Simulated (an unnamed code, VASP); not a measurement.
# CdF2: VASP beside the unnamed code, part 2 of 2

Wanted: the spread between two codes on one cell, functional and k mesh. The cell is taken from a series of runs on this material, whose earlier steps may have relaxed, scaled, displaced or heated it; both programs get it as it stands.

VASP 6.6.1 and the unnamed code.

So far: Starting point; VASP: zone-centre phonons, PBE.

### Step 3. The unnamed code: zone-centre phonons, PBE

Level of this step: the unnamed code beside VASP: Kohn-Sham DFT, plane waves, PBE (unnamed code).

The unnamed code runs on its PAW soft_1 files.

The same cell, functional and mesh now go to the unnamed code, which takes its cutoff from its data sets.

Input file input.yaml:

```yaml
crystal:
  lattice:
    - [3.6603448172, 0.0, 0.0]
    - [-1.8301724086, 3.0776229111, 0.0]
    - [0.0, 0.0, 27.6]
  atoms:
    - { symbol: Cd, position: [0.0, 0.0, 0.3623188406] }
    - { symbol: F, position: [0.3337825053, 0.6675650106, 0.3971461296] }
    - { symbol: F, position: [0.6662174947, 0.3324349894, 0.3274915516] }
  periodic: [true, true, false]
kpoints:
  mp_grid: { grid: [9, 9, 1] }
hamiltonian:
  xc: pbe
  pseudopotentials: { kind: paw, paw: { folder: soft_1 } }
scf:
  occupations: { method: fixed }
output:
  eigenvalues: true
phonons:
  method: dfpt
```

Started as:

```console
> dft run input.yaml --threads 4 --pin off --max-ram 16384MiB --backend cpu --events-out ev --progress --plain --runs-dir out
```

Numbers of over 12 decimals in the logs are rounded to 6 here.

The program printed:

```text
Warning: crystal.symmetry: narrowed to the stabiliser of the run's FFT grids — unitary ops 4 → 2. A phonons.method: dfpt run fills in the rows of the dynamical matrix that it does not solve by its symmetry operations, which is exact only for operations that map its FFT grids onto themselves: filled in by any other, the frequencies could depend on the order in which like atoms are typed, or, by more than the grids' own error, on where the crystal sits among the grids' points. Excluded: 2 operations. The run can therefore solve more perturbations, solve them on more k-points, or both, and cost more. [rest of the remark cut]
Engine: dft, aarch64-unknown-linux-gnu
Pseudopotentials: kind: paw
Pseudopotential: Cd, paw, valence charge 20, recommended cutoff 420 eV (normal), soft_1/Cd.paw
Pseudopotential: F, paw, valence charge 7, recommended cutoff 420 eV (normal), soft_1/F.paw
Functional definition: PBE
  parameter kappa = 0.804
  parameter beta = 0.066725
  exchange = pbe_x(kappa = kappa, mu = beta*pi^2/3)
  correlation = pbe_c(beta = beta)
Crystal: 3 atoms, lattice volume = 310.918 Å³
Basis set: ecut = 420 eV, 5965 PW (Γ), exchange–correlation on 60×60×384 points (8 copies of the dense FFT grid, shifted against one another)
Bands: 21, of which v1, the nominal top of the filled ones, is band 17 counted from 1 (16 counted from 0)
Symmetry: 4 space group operations
k-points: 25 of 81 (irreducible under 2 space group operations, time reversal used)
Non-local potential: Cd, projectors of the file, l = 0: 3, l = 1: 2, l = 2: 2, l = 3: 1
Non-local potential: F, projectors of the file, l = 0: 2, l = 1: 2, l = 2: 1
PAW form: soft (Blöchl's): semilocal exchange-correlation on the pseudo side does not see the compensation charge
PAW one-centre angular grid: Cd, 590 points (default); XC on 64 Gauss nodes
PAW one-centre angular grid: F, 110 points (default); XC on 64 Gauss nodes
Initial density: superposition of atomic densities (neutral atoms: chi_scale 0, normalization atom)
Initial wavefunctions: pseudopotential atomic-orbital guess
Functional: x = pbe(κ = 0.804, μ = 0.219515), c = pbe(β = 0.066725)
SCF iter   1: F=—  HF=-9873.938691 eV  |F-HF|=—  |Δ(HF+E_count)|=         —  Δρ=4.49e-2  dr2=6.29e0  ethr=3.10e-3  ⟨swp⟩=6.2  Hψ=2370  notcnv=0  defer=36
preconditioner: auto → none  [insulator: Δε(μ)=4.749 eV  Ē_g=15.034 eV  n_scr=16 (ndim 8)  ℏωp=10.7 eV  f_vac=0.827  ε∞_Penn≈1.5]
SCF iter   2: F=—  HF=-9872.595124 eV  |F-HF|=—  |Δ(HF+E_count)|=    1.34e0  Δρ=3.71e-2  dr2=2.09e0  ethr=3.10e-3  ⟨swp⟩=4.1  Hψ=1404  notcnv=0  defer=50
SCF iter   3: F=—  HF=-9872.043566 eV  |F-HF|=—  |Δ(HF+E_count)|=   5.52e-1  Δρ=6.72e-3  dr2=1.04e-1  ethr=3.10e-3  ⟨swp⟩=3.0  Hψ=1265  notcnv=0  defer=46
SCF iter   4: F=—  HF=-9872.023527 eV  |F-HF|=—  |Δ(HF+E_count)|=   2.00e-2  Δρ=1.70e-3  dr2=6.61e-3  ethr=3.06e-4  ⟨swp⟩=3.9  Hψ=1315  notcnv=0  defer=49
SCF iter   5: F=—  HF=-9872.021962 eV  |F-HF|=—  |Δ(HF+E_count)|=   1.56e-3  Δρ=2.92e-4  dr2=1.52e-4  ethr=1.94e-5  ⟨swp⟩=3.2  Hψ=1110  notcnv=0  defer=50
SCF iter   6: F=—  HF=-9872.021939 eV  |F-HF|=—  |Δ(HF+E_count)|=   2.31e-5  Δρ=1.31e-4  dr2=4.13e-5  ethr=4.46e-7  ⟨swp⟩=3.0  Hψ=1170  notcnv=0  defer=49
SCF iter   7: F=—  HF=-9872.021933 eV  |F-HF|=—  |Δ(HF+E_count)|=   5.76e-6  Δρ=4.15e-5  dr2=4.59e-6  ethr=1.21e-7  ⟨swp⟩=2.9  Hψ=1002  notcnv=0  defer=49
SCF iter   8: F=—  HF=-9872.021939 eV  |F-HF|=—  |Δ(HF+E_count)|=   5.81e-6  Δρ=4.80e-6  dr2=4.94e-8  ethr=1.35e-8  ⟨swp⟩=2.8  Hψ=1021  notcnv=0  defer=44
SCF iter   9: F=—  HF=-9872.022017 eV  |F-HF|=—  |Δ(HF+E_count)|=   7.74e-5  Δρ=5.51e-7  dr2=7.51e-10  ethr=1.45e-10  ⟨swp⟩=3.2  Hψ=1157  notcnv=0  defer=44
SCF iter  10: F=-9872.022017 eV  HF=-9872.022017 eV  |F-HF|=7.09e-11  |Δ(HF+E_count)|=  1.75e-10  Δρ=6.69e-8  dr2=9.04e-12  ethr=1.00e-12  ⟨swp⟩=18.7  Hψ=4681  notcnv=0
SCF 1 converged in 10 iterations: F = -9872.022017 eV  dr2 = 9.04e-12
  greatest PAW one-centre occupation: 1.000 electrons in one spin orbital (limit 2), on the Cd atom at site 0 (counted from 0), in its partial waves of l = 1
DFPT response loops at Γ: preconditioner auto → none (the input reference at scf.mixing.eps_inf says where Resta's filter doesn't serve); β = 0.50; Broyden in place of MSR1
SCF converged after 10 iterations
Free energy (F): -9872.022017 eV
Harris-Foulkes:  -9872.022017 eV  (|F-HF|=7.09e-11)
Internal energy: -9872.022017 eV  (E = F + TS)
E sigma→0 (E₀):  -9872.022017 eV
Fermi energy:    -8.685867 eV
--- Per-component energies (eV) ---
  E_band       = -991.111727
  E_kinetic    = 833.352195
  E_local      = -60382.166414  (includes V_loc(G=0)·N_el)
  E_nonlocal   = 297.793106
  E_hartree    = 29679.065906
  E_xc         = -308.780739
  E_vxc        = -391.106435  (∫ρ·V_xc dr)
  E_paw        = -4511.723757  (= ΣΔE_a)
  E_vpaw       = -707.117421  (= ΣTr[D̂ρ^β])
  E_aug_tail   = 0.001790  (compensation charges beyond the density's cutoff)
  E_ewald      = 24520.435896
  E_smearing   = -0.000000  (= −TS)
  E_closure    = -0.000000  (closes the sum)
  Σ components = -9872.022017   (vs F -9872.022017, Δ=0.00e0)
--- Band table (eV; the first three rows and the last of 25) ---
  k-point 0: bands = [... 13 lower, -9.7914, -9.4344, -8.7521, -8.6976, -4.8862, -1.5089 (-1.5089°), -0.0830, 0.2171]
  k-point 1: bands = [... 13 lower, -9.7628, -9.3884, -8.8388, -8.7769, -4.5449, -1.2852 (-1.2852°), 0.1002, 0.4186]
  k-point 2: bands = [... 13 lower, -9.9412, -9.2781, -9.1224, -8.8020, -3.6749, -0.6784 (-0.6784°), 0.6387, 1.0139]
  k-point 24: bands = [... 13 lower, -10.2160, -9.6404, -9.0410, -8.8449, -2.1419, 0.6189 (0.6189°), 1.6526, 2.4191]
  ° read free of the cell's end (the report's vacuum.weakly_bound_levels)
--- Phonons (Γ-DFPT): 9 representative perturbations + reference, on 25 of 81 k-points (Σ response iterations 36) ---
  ASR residual: 6.705e-5 → 0.000e0 eV/Å²; symmetrization residual: 5.102e-6 eV/Å²
  The last average, over the group as it would stand without the narrowing to the FFT grids, took up to 1.882e-6 eV/Å² of the zone centre's force constants
  ASR residual per site (eV/Å²): 3.89e-5 6.68e-5 6.71e-5
  Γ frequencies (cm⁻¹): 0.00 0.00 0.00 220.26 230.87 231.20 248.18 278.96 296.04
  non-analytic LO–TO correction: not included (Born effective charges unavailable; polar crystals: no LO–TO splitting at Γ)
```

Elapsed: 35 s, on 4 threads of Arm Neoverse V2, shared host; peak memory 1 GiB.

### Step 4. Differences

Known differences besides the potentials themselves: fixed occupations in the unnamed code, narrow Gaussian smearing in VASP; the unnamed code cuts the interaction across the vacuum, VASP repeats the sheet with a dipole correction (LDIPOL); the data sets hold 34 valence electrons in the unnamed code (on its PAW soft_1 files) and 26 in VASP; the cutoff is 420 eV in the unnamed code and 600 eV in VASP. Total energies have different zeros and are not compared.

Compared:

```
                              quantity  unnamed  VASP  difference
frequency 1 of the sorted lists (cm⁻¹)     0.0  -86.2       +86.2
```

That frequency is where the two lists differ most. Here are all the zone-centre modes by rising frequency (cm⁻¹; imaginary ones negative). Three are rigid translations and should lie at zero:

```
program                                                       modes
 unnamed    0.0, 0.0, 0.0, 220.3, 230.9, 231.2, 248.2, 279.0, 296.0
   VASP  -86.2, -0.7, 0.0, 226.7, 239.8, 243.5, 263.9, 281.1, 371.2
```

Not compared: the zone-centre modes one by one (VASP has an acoustic mode far from zero). Where the cell holds vacuum, a pressure given here is an average over it and none of the material.

### Step 5. Outcome

| Property | Result |
| --- | --- |
| difference in frequency 1 of the sorted lists (zone-centre phonons, PBE) | 86 cm⁻¹ |

**Reading.** The difference in frequency 1 of the sorted lists is 86 cm⁻¹ (zone-centre phonons, PBE). The data sets hold unlike numbers of valence electrons (34 in the unnamed code and 26 in VASP), so part of the differences may come from the potentials. What causes the difference of the zone-centre phonons, PBE pair stays open here. How closely two codes agree says nothing of how well the functional describes the real material.

### Going back: the dipole correction in a response run

The run discussed here is from an earlier part, so its input isn't shown above.

The input of VASP's phonon run of CdF2 at PBE combines linear response (IBRION = 8) with the dipole correction (LDIPOL). VASP doesn't warn of that, but in this version the combination can spoil the modes that move atoms along the normal. The modes show it: a free slab can be moved in any direction at no cost, so three of them must be zero, yet only two lie within 10 cm⁻¹ of zero.

The rerun leaves the dipole correction out. Changes to INCAR:

```diff
-LDIPOL = .TRUE.
-IDIPOL = 3
-DIPOL = 0.5 0.5 0.362
-LVHAR = .TRUE.
-KPAR = 2
+KPAR = 4
```

KPAR shares the k points among the ranks. The runs of the test:

| run | LDIPOL |
| --- | --- |
| first run | on |
| rerun | off |
| finite displacements | on |

The modes in cm⁻¹, with imaginary ones negative and each column sorted, so that a row need not be the same vibration throughout:

| no. | first run | rerun | finite displacements | unnamed code, unchanged |
| --- | --- | --- | --- | --- |
| 1 | -86.2 | -0.7 | -0.5 | 0.0 |
| 2 | -0.7 | -0.2 | -0.1 | 0.0 |
| 3 | 0.0 | 0.0 | -0.1 | 0.0 |
| 4 | 226.7 | 226.7 | 227.9 | 220.3 |
| 5 | 239.8 | 239.8 | 240.3 | 230.9 |
| 6 | 243.5 | 243.5 | 243.9 | 231.2 |
| 7 | 263.9 | 259.5 | 260.5 | 248.2 |
| 8 | 281.1 | 280.2 | 280.3 | 279.0 |
| 9 | 371.2 | 295.4 | 300.1 | 296.0 |

Finite displacements (IBRION = 6) are an independent check, and do work with the dipole correction. Row by row, the rerun and that check differ by at most 4.8 cm⁻¹. Differences are taken before rounding. The first run was on 2 MPI ranks of Intel Xeon 6975P-C (Granite Rapids), shared host. The new runs used another build of VASP 6.6.1, on 4 MPI ranks of AMD EPYC (Zen 3) in a virtual machine, shared host.

Row by row, the first run and the rerun differ most at no. 1 (-86.2 against -0.7 cm⁻¹) and no. 9 (371.2 against 295.4 cm⁻¹). Row by row, the rerun and the unnamed code differ most at no. 5 (239.8 against 230.9 cm⁻¹), no. 6 (243.5 against 231.2 cm⁻¹) and no. 7 (259.5 against 248.2 cm⁻¹). The new values replace the first ones. The other numbers above are still those of the first settings.

[Lines on the potential files, build, host, timing and source positions are cut from VASP's logs without a mark.]

[Logs are printed without paths, hosts, clocks, repeated set-up lines and the standing remarks that a program may print on its own settings, such as how far it seeks lower states.]

[Hosts, paths, dates, database ids (printed as entryN), source tags and the programs' standing remarks are cut or masked in the printed files.]

[VASP runs that did not converge can be left out without a line of their own.]
